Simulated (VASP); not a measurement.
**InRu14 (a cell with a defect): single point with PBE**

The system is InRu14 (a cell with a defect).

```
Ru In
1.0
     5.63776    0.00000    0.00000
    -2.81888    4.88244    0.00000
     0.00000    0.00000    9.10547
Ru In
14 1
Cartesian
  0.0094 1.6079 1.1326
  1.4305 0.7874 7.9436
  -1.4357 4.0813 1.0947
  -0.0682 3.3330 3.2930
  -1.3482 3.9987 5.6493
  0.0118 3.2292 7.9582
  2.7828 1.6230 1.0947
  4.1140 0.8127 3.2930
  2.8979 1.5885 5.6493
  4.2442 0.7952 7.9582
  1.4031 4.0583 1.0862
  2.7954 3.2547 3.3607
  1.4379 4.0381 5.6318
  2.8350 3.2315 7.9201
  0.1306 1.5378 5.4536
```

```json
{
 "Program": "VASP 6.6.1",
 "Task": "single point",
 "Functional": "PBE",
 "Potentials or basis": "VASP PAW PBE potentials, release 64 (Ru_pv, In_d)",
 "Cutoff": "400 eV",
 "k mesh": "4 × 4 × 2",
 "Occupations": "fermi-dirac, width 1 eV",
 "Spin": "no spin polarisation"
}
```

```yaml
Pressure: -5.5 GPa
Largest_force: 0.151 eV/Å
Band_gap_on_the_k_mesh: zero (an odd number of electrons rules out a gap without spin polarisation)
```

Forces in eV/Å, atoms in the order of the input:
```
Ru  -0.026  0.015 -0.064
Ru   0.042 -0.024  0.097
Ru   0.007 -0.005 -0.003
Ru   0.050  0.132 -0.053
Ru  -0.067 -0.102  0.020
Ru  -0.008  0.019  0.004
Ru   0.007 -0.005 -0.003
Ru  -0.088 -0.109 -0.053
Ru   0.054  0.109  0.020
Ru  -0.020 -0.002  0.004
Ru  -0.026  0.015  0.117
Ru   0.010 -0.006 -0.017
Ru   0.030 -0.018 -0.055
Ru   0.028 -0.016 -0.034
In   0.006 -0.002  0.022
```

Stress tensor (GPa, compression positive):
```
-4.92 -0.15  0.84
-0.15 -5.09 -0.49
 0.84 -0.49 -6.62
```

Levels at points of the mesh, in eV from the Fermi level:
| k point | band 106 | band 107 | band 108 | band 109 | band 110 | band 111 | band 112 | band 113 |
| --- | --- | --- | --- | --- | --- | --- | --- | --- |
| (0.00, 0.00, 0.00) | 0.13 | 0.18 | 0.42 | 0.52 | 0.69 | 0.91 | 0.97 | 1.01 |
| (0.50, 0.00, 0.00) | -0.49 | -0.39 | -0.38 | -0.18 | -0.08 | 0.06 | 0.08 | 0.13 |
| (0.00, 0.50, 0.00) | -0.49 | -0.39 | -0.38 | -0.18 | -0.08 | 0.06 | 0.08 | 0.13 |
| (0.50, 0.50, 0.00) | -0.61 | -0.44 | -0.42 | -0.24 | -0.04 | 0.05 | 0.13 | 0.47 |
| (0.00, 0.00, 0.50) | 0.36 | 0.38 | 0.45 | 0.47 | 0.57 | 0.60 | 0.66 | 0.71 |
| (0.50, 0.00, 0.50) | -0.55 | -0.45 | -0.35 | -0.30 | -0.23 | -0.20 | -0.03 | 0.06 |
| (0.00, 0.50, 0.50) | -0.55 | -0.45 | -0.35 | -0.30 | -0.23 | -0.20 | -0.03 | 0.06 |
| (0.50, 0.50, 0.50) | -0.42 | -0.36 | -0.32 | -0.28 | -0.21 | -0.13 | -0.09 | -0.03 |

Run time: 52 min on 1 thread of Intel(R) Xeon(R) Platinum 8259CL CPU @ 2.50GHz (Skylake/Cascade Lake), with other jobs on the host, peak memory 0.49 GiB.

Caveat: so wide a smearing shifts energies and pressures; spin-orbit coupling is left out, which moves the levels of the heavy elements.

Follow-up:

The output of the VASP run above holds a warning:

```
Your highest band is occupied at some k-points! Unless you are
performing a calculation for an insulator or semiconductor, without
unoccupied bands, you have included TOO FEW BANDS!! Please increase
the parameter NBANDS in file INCAR to ensure that the highest band
is unoccupied at all k-points. It is always recommended to include
a few unoccupied bands to accelerate the convergence of
molecular-dynamics runs (even for insulators or semiconductors),
since the presence of unoccupied bands improves wavefunction
prediction and helps to suppress 'band-crossings'.
```

With 118 bands the highest one wasn't always empty. A run without an empty band can't tell whether further states should be occupied, and if they should, its results are off.

So the calculation was run again with this line in the INCAR, all else as before:

```
NBANDS = 166
```

The warning no longer appears.

|  | first run | second run |
| --- | --- | --- |
| energy per atom, σ → 0 (eV) | -8.6517 | -8.5440 |
| pressure (GPa) | -5.55 | 0.49 |
| largest force on an atom (eV/Å) | 0.151 | 0.011 |

With the change the energy per atom rises by 0.1077 eV and the pressure rises by 6.04 GPa. As far as this setting goes, the second run's values are the better ones. The other settings and the input cell are as before, and weren't tested.

Both runs used VASP 6.6.1, the later one in a build with local bug fixes that don't change this comparison. The second took 12 min on one core of an Intel Xeon 6975P-C, on a shared host.

Launch command:

```sh
cat potpaw_PBE.64/Ru_pv/POTCAR potpaw_PBE.64/In_d/POTCAR > POTCAR
mpirun -np 1 vasp_std > vasp.out
```
